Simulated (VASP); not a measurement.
# GW on SnTe

Wanted: how far GW moves the Kohn-Sham levels of SnTe. The cell is of the rock-salt type, one of the forms listed for this formula. The start is a cell from a database of measured crystal structures.

Method: LDA, spin-orbit coupling; plane waves and PAW (Te_GW, Sn_d_GW), in the first sound run; inputs show where later runs differ, in VASP 6.6.1.

This is a report of a sequence of runs, with most program output left out.

The database entry behind the starting cell differs from later determinations by our own check (about 0.3 % short), so it need not match the best structure at ambient conditions.

## 1. The starting structure

Symmetry: Fm-3m, No. 225, cubic system. The conventional cell has a = 6.302 Å, b = 6.302 Å, c = 6.302 Å, α = 90.00°, β = 90.00°, γ = 90.00°. Nearest to Te lie 6 Sn at 3.15 Å. Sn has 6 Te at 3.15 Å nearest. Farther neighbours and most contacts between anions are not listed.

## 2. Ground state

The orbitals come from a self-consistent LDA run with a tight EDIFF and a narrow smearing. KPOINTS_OPT adds the bands along a path, which shows whether the mesh holds the band edges.

The input, INCAR:

```
SYSTEM = SnTe
PREC = Accurate
ENCUT = 300
EDIFF = 1E-08
NELM = 100
ISMEAR = 0
SIGMA = 0.01
LREAL = .FALSE.
ALGO = Normal
GGA = CA
LNONCOLLINEAR = .TRUE.
MAGMOM = 0 0 0 0 0 0
NBANDS = 32
GGA_COMPAT = .FALSE.
LASPH = .TRUE.
LSORBIT = .TRUE.
LORBIT = 11
LWAVE = .TRUE.
LCHARG = .FALSE.
KPAR = 8
```

The input, POSCAR:

```
SnTe
1.0
    0.0000000000      3.1508500000      3.1508500000
    3.1508500000      0.0000000000      3.1508500000
    3.1508500000      3.1508500000      0.0000000000
Te Sn
1 1
Direct
    0.5000000000      0.5000000000      0.5000000000
    0.0000000000      0.0000000000      0.0000000000
```

The input, KPOINTS:

```
Automatic mesh
0
Gamma
4 4 4
0 0 0
```

The input, KPOINTS_OPT:

```
Line mode
12
Line-mode
Reciprocal
  0.00000000   0.00000000   0.00000000 GAMMA
  0.50000000   0.00000000   0.50000000 X

  0.50000000   0.00000000   0.50000000 X
  0.50000000   0.25000000   0.75000000 W

  0.50000000   0.25000000   0.75000000 W
  0.37500000   0.37500000   0.75000000 K

  0.37500000   0.37500000   0.75000000 K
  0.00000000   0.00000000   0.00000000 GAMMA

  0.00000000   0.00000000   0.00000000 GAMMA
  0.50000000   0.50000000   0.50000000 L

  0.50000000   0.50000000   0.50000000 L
  0.62500000   0.25000000   0.62500000 U

  0.62500000   0.25000000   0.62500000 U
  0.50000000   0.25000000   0.75000000 W

  0.50000000   0.25000000   0.75000000 W
  0.50000000   0.50000000   0.50000000 L

  0.50000000   0.50000000   0.50000000 L
  0.37500000   0.37500000   0.75000000 K

  0.62500000   0.25000000   0.62500000 U
  0.50000000   0.00000000   0.50000000 X
```

PAW data sets: Te_GW and Sn_d_GW (LDA family, release 64).

Run with:

```console
> mpirun -np 8 vasp_ncl
```

Wall time 50 s (8 MPI ranks of AMD EPYC 7R43, shared host); peak memory 1.6 GiB; 6.5 min of CPU time.

LASPH is switched on together with spin-orbit coupling, so the change from the scalar run holds both.

Numbers from this step:

```
free energy (TOTEN)               : -9.028 eV
Fermi energy                      : 5.595 eV
pressure                          : -2.650 GPa
least gap on mesh and path        : 0.2271 eV
least direct gap on mesh and path : 0.2735 eV
```

The spin moment in the PAW sphere vanishes on all atoms.

On-site spin-orbit energy by atom:

```tsv
atom	on-site spin-orbit energy (eV)
Te1	-0.266
Sn2	-0.169
```

The highest empty bands on the path are converged less tightly, to about 0.1 eV. The electronic bands at the labelled points (eV, zero at the valence-band top; v1 is the highest filled band, c1 the lowest empty one):

```tsv
point	v4	v3	v2	v1	c1	c2	c3	c4
Γ	-1.69	-1.69	-1.69	-1.69	2.86	2.86	3.74	3.74
0.45 of the way	-2.53	-2.53	-1.44	-1.44	1.72	1.72	3.35	3.35
X	-3.79	-3.79	-3.35	-3.35	2.37	2.37	4.61	4.61
0.45 of the way	-3.92	-3.92	-2.56	-2.56	2.99	2.99	3.35	3.35
W	-4.58	-4.58	-0.67	-0.67	0.96	0.96	4.66	4.66
0.55 of the way	-3.92	-3.92	-1.58	-1.58	1.91	1.91	3.96	3.96
K	-3.14	-3.14	-2.50	-2.50	2.92	2.92	3.42	3.42
0.45 of the way	-1.51	-1.51	-0.21	-0.21	0.60	0.60	0.95	0.95
Γ	-1.69	-1.69	-1.69	-1.69	2.86	2.86	3.74	3.74
0.45 of the way	-1.61	-1.61	-0.85	-0.85	1.50	1.50	2.11	2.11
L	-1.35	-1.35	0.00	0.00	0.27	0.27	0.45	0.45
0.45 of the way	-2.28	-2.28	-1.35	-1.35	1.31	1.31	1.70	1.70
U	-3.14	-3.14	-2.50	-2.50	2.92	2.92	3.42	3.42
0.55 of the way	-4.09	-4.09	-1.36	-1.36	1.68	1.68	4.07	4.07
W	-4.58	-4.58	-0.67	-0.67	0.96	0.96	4.66	4.66
0.45 of the way	-3.41	-3.41	-0.77	-0.77	0.67	0.67	3.36	3.36
L	-1.35	-1.35	0.00	0.00	0.27	0.27	0.45	0.45
0.45 of the way	-2.28	-2.28	-1.35	-1.35	1.31	1.31	1.70	1.70
K	-3.14	-3.14	-2.50	-2.50	2.92	2.92	3.42	3.42
jump to U	-3.14	-3.14	-2.50	-2.50	2.92	2.92	3.42	3.42
0.45 of the way	-3.55	-3.55	-3.06	-3.06	2.83	2.83	4.04	4.04
X	-3.79	-3.79	-3.35	-3.35	2.37	2.37	4.61	4.61
```

Of the projections kept (Te, Sn), the largest for each band there; the rest of the weight can lie on other orbitals:

```tsv
point	v4	v3	v2	v1	c1	c2	c3	c4
Γ	Te 0.79	Te 0.79	Te 0.79	Te 0.79	Sn 0.73	Sn 0.73	Sn 0.71	Sn 0.71
X	Te 0.72	Te 0.72	Te 0.71	Te 0.71	Te 0.55	Te 0.55	Sn 0.54	Sn 0.54
W	Te 0.65	Te 0.65	Te 0.77	Te 0.77	Sn 0.81	Sn 0.81	Te 0.78	Te 0.78
K	Te 0.71	Te 0.71	Te 0.56	Te 0.56	Te 0.50	Te 0.50	Te 0.57	Te 0.57
Γ	Te 0.79	Te 0.79	Te 0.79	Te 0.79	Sn 0.73	Sn 0.73	Sn 0.71	Sn 0.71
L	Te 0.93	Te 0.93	Sn 0.69	Sn 0.69	Te 0.52	Te 0.52	Sn 0.80	Sn 0.80
```

The cell has a gap of 0.227 eV on mesh and path and a pressure of -2.6 GPa, which holds the misfit of the given cell and coordinates with this functional, and any error of cutoff, mesh and data sets.

## 3. Empty bands, SOC yes, program vasp ncl

ALGO = Exact makes the empty bands from the converged ground state in one step. LOPTICS writes the k-derivatives of the orbitals (WAVEDER), which give the long-wavelength limit of the screening.

The input, INCAR:

```
SYSTEM = SnTe
PREC = Accurate
ENCUT = 300
ISMEAR = 0
SIGMA = 0.01
LREAL = .FALSE.
GGA = CA
LNONCOLLINEAR = .TRUE.
MAGMOM = 0 0 0 0 0 0
NBANDS = 376
GGA_COMPAT = .FALSE.
LASPH = .TRUE.
LSORBIT = .TRUE.
ALGO = Exact
NELM = 1
LWAVE = .TRUE.
LCHARG = .FALSE.
LOPTICS = .TRUE.
NEDOS = 1000
CSHIFT = 0.1
```

POSCAR is that of step 2.

KPOINTS is that of step 2.

Run with:

```console
> mpirun -np 8 vasp_ncl
```

Wall time 16 s (8 MPI ranks); peak memory 1.4 GiB.

The gap is read at the computed k points alone, so it is an upper bound if they miss the band edges.

A gap read on the k-mesh alone can miss the band edges.

Numbers from this step:

```
gap on the k-mesh              : 0.2735 eV
least direct gap on the k-mesh : 0.2735 eV
```

WAVECAR now holds 376 bands for 20 electrons. Its independent-particle dielectric tensor has xx, yy, zz = 309.7, 309.7, 309.7 on this mesh, which isn't tested for convergence in mesh or bands and lacks local fields. A value this large is set by the few k points at the smallest gap, and it enters the screening of any GW step.

## 4. G0W0, SOC yes, bands in the sums 376

This step: G0W0 on LDA, spin-orbit coupling; plane waves and PAW (Te_GW, Sn_d_GW) (VASP 6.6.1).

G0W0 keeps orbitals and screening fixed and shifts each of the lowest NBANDSGW levels once.

Changes to INCAR since step 3:

```diff
@@ -13,8 +13,9 @@
 LSORBIT = .TRUE.
-ALGO = Exact
-NELM = 1
-LWAVE = .TRUE.
+ALGO = EVGW0
+NELMGW = 1
+ENCUTGW = 120
+NOMEGA = 48
+PRECFOCK = Fast
+NBANDSGW = 40
+LWAVE = .FALSE.
 LCHARG = .FALSE.
-LOPTICS = .TRUE.
-NEDOS = 1000
-CSHIFT = 0.1
```

POSCAR is that of step 3.

KPOINTS is that of step 3.

Run with:

```console
> mpirun -np 8 vasp_ncl
```

Elapsed: 4.7 min, on 8 MPI ranks; peak memory 2 GiB; 38 min of CPU time.

Numbers from this step:

- quasiparticle gap on the mesh: 0.2155 eV
- smallest direct quasiparticle gap on the mesh: 0.2155 eV
- gap of the starting orbitals on the mesh: 0.2735 eV

GW takes the gap from 0.273 to 0.216 eV. The mesh misses a band edge: at the starting level the path gave a gap 0.05 eV smaller. The value holds for 376 bands, ENCUTGW = 120 eV and this mesh, and isn't shown to be converged in them. VASP warns that the automatic setting of its frequency mesh failed and advises more k points, so the value is in doubt.

## 5. Another starting point

This step: LDA; plane waves and PAW (Te_GW, Sn_d_GW) (VASP 6.6.1).

To see what spin-orbit coupling does, the chain is made again without it, in the collinear program, without LASPH and GGA_COMPAT = .FALSE. where the first chain set them, and with about half as many bands, since a spinor band holds one electron. EDIFF is tight for accurate orbitals, and a narrow smearing avoids fractional occupations.

The input, INCAR:

```
SYSTEM = SnTe
PREC = Accurate
ENCUT = 300
EDIFF = 1E-08
NELM = 100
ISMEAR = 0
SIGMA = 0.01
LREAL = .FALSE.
ALGO = Normal
GGA = CA
NBANDS = 16
LORBIT = 11
LWAVE = .TRUE.
LCHARG = .FALSE.
KPAR = 8
```

POSCAR is that of step 4.

KPOINTS is that of step 4.

Run with:

```console
> mpirun -np 8 vasp_std
```

It took 2.4 s on 8 MPI ranks; peak memory 0.96 GiB.

Numbers from this step:

```
free energy (TOTEN)            : -8.814 eV
Fermi energy                   : 5.702 eV
pressure                       : -2.652 GPa
gap on the k-mesh              : 0.1087 eV
least direct gap on the k-mesh : 0.1087 eV
```

The run ends at a pressure of -2.65 GPa.

## 6. Empty bands, SOC no, program vasp std

The empty bands are made again, for the run that follows.

The input, INCAR:

```
SYSTEM = SnTe
PREC = Accurate
ENCUT = 300
ISMEAR = 0
SIGMA = 0.01
LREAL = .FALSE.
GGA = CA
NBANDS = 192
ALGO = Exact
NELM = 1
LWAVE = .TRUE.
LCHARG = .FALSE.
LOPTICS = .TRUE.
NEDOS = 1000
CSHIFT = 0.1
```

POSCAR is that of step 5.

KPOINTS is that of step 5.

Run with:

```console
> mpirun -np 8 vasp_std
```

It took 4.2 s on 8 MPI ranks; peak memory 0.8 GiB.

WAVECAR now holds 192 bands for 20 electrons.

## 7. G0W0, SOC no, bands in the sums 192

This step: G0W0 on LDA; plane waves and PAW (Te_GW, Sn_d_GW) (VASP 6.6.1).

One pass of GW corrects the levels to first order, with G and W from the starting orbitals.

The input, INCAR:

```
SYSTEM = SnTe
PREC = Accurate
ENCUT = 300
ISMEAR = 0
SIGMA = 0.01
LREAL = .FALSE.
GGA = CA
NBANDS = 192
ALGO = EVGW0
NELMGW = 1
ENCUTGW = 120
NOMEGA = 48
PRECFOCK = Fast
NBANDSGW = 24
LWAVE = .FALSE.
LCHARG = .FALSE.
```

POSCAR is that of step 6.

KPOINTS is that of step 6.

Run with:

```console
> mpirun -np 8 vasp_std
```

Wall time 58 s (8 MPI ranks); peak memory 1.4 GiB; 7.5 min of CPU time.

Numbers from this step:

* quasiparticle gap on the mesh: 0.07230 eV
* smallest direct quasiparticle gap on the mesh: 0.07230 eV
* gap of the starting orbitals on the mesh: 0.1087 eV

GW takes the gap from 0.109 to 0.072 eV. That is -143 meV against G0W0 on LDA with spin-orbit coupling. Spin-orbit coupling is left out. The value holds for 192 bands, ENCUTGW = 120 eV and this mesh, and isn't shown to be converged in them. VASP warns that the automatic setting of its frequency mesh failed and advises more k points, so the value is in doubt.

## 8. Summary

This step: GW series: G0W0 on LDA with spin-orbit coupling, G0W0 on LDA; plane waves and PAW (VASP 6.6.1).

Derived from the runs above.

Cost is wall time times ranks on a shared host, with the step that makes the empty bands. GW runs:

```tsv
level	bands	ENCUTGW (eV)	NOMEGA	k mesh	starting gap (eV)	quasiparticle gap (eV)	direct gap (eV)	cost (core minutes)
G0W0 on LDA with spin-orbit coupling	376	120	48	4x4x4	0.2735	0.2155	0.2155	39.88
G0W0 on LDA	192	120	48	4x4x4	0.1087	0.0723	0.0723	8.29
```

## 9. Outcome

```json
{"G0W0 on LDA with spin-orbit coupling, 376 bands, ENCUTGW 120 eV, NOMEGA 48, mesh 4×4×4": "0.273 → 0.216 eV", "G0W0 on LDA, 192 bands, ENCUTGW 120 eV, NOMEGA 48, mesh 4×4×4": "0.109 → 0.072 eV"}
```

What this shows: G0W0 gives a quasiparticle gap of 0.216 eV on the mesh, 0.06 eV under the LDA with spin-orbit coupling gap on the same mesh. On mesh and path the starting valence top lies at (0.5, 0, 0) and the conduction bottom at (0.511, 0.477, 0.511), so the starting gap is indirect. The GW mesh misses an edge: at the starting level the gap along the path is 0.05 eV smaller, and with that offset the quasiparticle gap would be about 0.17 eV. One-shot gaps: 0.072 eV from LDA and 0.215 eV from LDA with spin-orbit coupling. The starting gaps span 0.16 eV and the one-shot gaps 0.14 eV. Bands, response cutoff and mesh weren't tested for convergence. The orbitals give an independent-particle dielectric component as large as 310 on this mesh, where the few k points at the small direct gap weigh too much; the screening isn't converged. In Sn_d_GW the d shell is in the valence without all the semicore s and p states of the same shell; those stay frozen in the core, and how far that moves the GW gap wasn't tested here. VASP warned that the automatic setting of its frequency mesh failed, and advised more k points, in all GW runs. Those values are in doubt. Not tabulated here, as repeats of values shown or as unfit to read for their mesh, reference level or band range: eps2 curves (empty bands); eps1 curves and static values (empty bands); gaps (empty bands).

## Does the coarse frequency grid matter?

Before these numbers are used, one warning in the log of the run of step 7 needs an answer:

```text
 -----------------------------------------------------------------------------
|                                                                             |
|           W    W    AA    RRRRR   N    N  II  N    N   GGGG   !!!           |
|           W    W   A  A   R    R  NN   N  II  NN   N  G    G  !!!           |
|           W    W  A    A  R    R  N N  N  II  N N  N  G       !!!           |
|           W WW W  AAAAAA  RRRRR   N  N N  II  N  N N  G  GGG   !            |
|           WW  WW  A    A  R   R   N   NN  II  N   NN  G    G                |
|           W    W  A    A  R    R  N    N  II  N    N   GGGG   !!!           |
|                                                                             |
|     Automatic setting of frequency mesh for GW failed. Frequency mesh       |
|     properly not suitable for determining QP energies. Consider             |
|     increasing number of kpoints.                                           |
|                                                                             |
 -----------------------------------------------------------------------------
```

With NOMEGA = 48 and the range left to VASP, the grid reaches 146 eV, and near 10 eV its points lie 0.57 eV apart. Its first step, 0.33 eV, is too large beside a starting gap of 0.11 eV. The warning suggests more k points, but the grid itself can be refined on the same mesh. Unless CSHIFT is set, fewer frequencies also mean a wider broadening of the response, and a wide broadening shifts the quasiparticle levels.

The rerun takes more frequencies, sets the end of the grid's dense part (OMEGAMAX), and fixes CSHIFT so that grid and broadening can be tested one at a time. After a fresh ground state and empty bands, the GW step runs with these changes:

```diff
-NOMEGA = 48
+NOMEGA = 768
+MAXMEM = 1400
+OMEGAMAX = 30
+CSHIFT = 0.2
```

MAXMEM only caps each rank's memory. Started by `mpirun -np 8 vasp_std`, it gives these band edges in OUTCAR:

```text
 k-point   3 :       0.5000    0.0000    0.0000
  band No.  KS-energies  QP-energies   sigma(KS)   V_xc(KS)     V^pw_x(r,r')   Z            occupation Imag(sigma)
    ...
     10       5.6449       5.7835      -9.4310      -9.6204      -8.6313       0.7320       2.0000      -0.0292
     11       5.7536       5.8279     -11.0676     -11.1700      -8.3733       0.7258       0.0000      -0.0685
```

All runs of the test:

| run | NOMEGA | OMEGAMAX (eV) | CSHIFT (eV) | spacing near 10 eV (eV) | grid warning | gap (eV) | wall time |
| --- | --- | --- | --- | --- | --- | --- | --- |
| first run | 48 | default | default | 0.57 | yes | 0.072 | 58 s |
| the same again | 48 | default | default | 0.57 | yes | 0.072 | 52 s |
| test | 192 | 30 | 0.4 | 0.12 | yes | 0.071 | 67 s |
| test | 192 | 30 | 0.2 | 0.12 | yes | 0.053 | 66 s |
| test | 384 | 30 | 0.2 | 0.06 | yes | 0.056 | 79 s |
| rerun | 768 | 30 | 0.2 | 0.04 | no | 0.044 | 2 min |

Doubling the grid from 384 to 768 points moves the gap by 12 meV, and the warning is gone. Halving the broadening from 0.4 to 0.2 eV moves it by 17 meV. So the frequency integration is now good to about 0.03 eV. Differences are taken before rounding. The first run was on 8 MPI ranks of AMD EPYC 7R43 (Zen 3), shared host. The new runs used another build of VASP 6.6.1, on 8 MPI ranks of AMD EPYC (Zen 4) in a virtual machine, shared host.

These two GW runs were repeated in this way:

| run | first gap (eV) | rerun (eV) | change (eV) | NOMEGA | last doubling (eV) | wall time, on various hosts |
| --- | --- | --- | --- | --- | --- | --- |
| G0W0 on LDA with spin-orbit coupling (step 4) | 0.216 | 0.195 | -0.021 | 48 → 384 | -0.003 | 4.7 min (8 ranks) → 4.6 min (8 ranks) |
| G0W0 on LDA (step 7) | 0.072 | 0.044 | -0.028 | 48 → 768 | -0.012 | 58 s (8 ranks) → 2 min (8 ranks) |

The gaps move by -0.028 to -0.021 eV. The reruns keep the bands, response cutoff and k mesh of the first, so they say nothing about convergence in those.

[Lines on the potential files, build, host, timing and source positions are cut from VASP's logs without a mark.]

[Logs are printed without paths, hosts, clocks, repeated set-up lines and the standing remarks that a program may print on its own settings, such as how far it seeks lower states.]

[Hosts, paths, dates, database ids (printed as entryN), source tags and the programs' standing remarks are cut or masked in the printed files.]

[Pressures printed for these runs are not shown converged in the cutoff: they can be off by several GPa and have the wrong sign.]

[In band tables of VASP the shares of atoms and orbitals are scaled to a sum of 1 inside the atoms' spheres.]
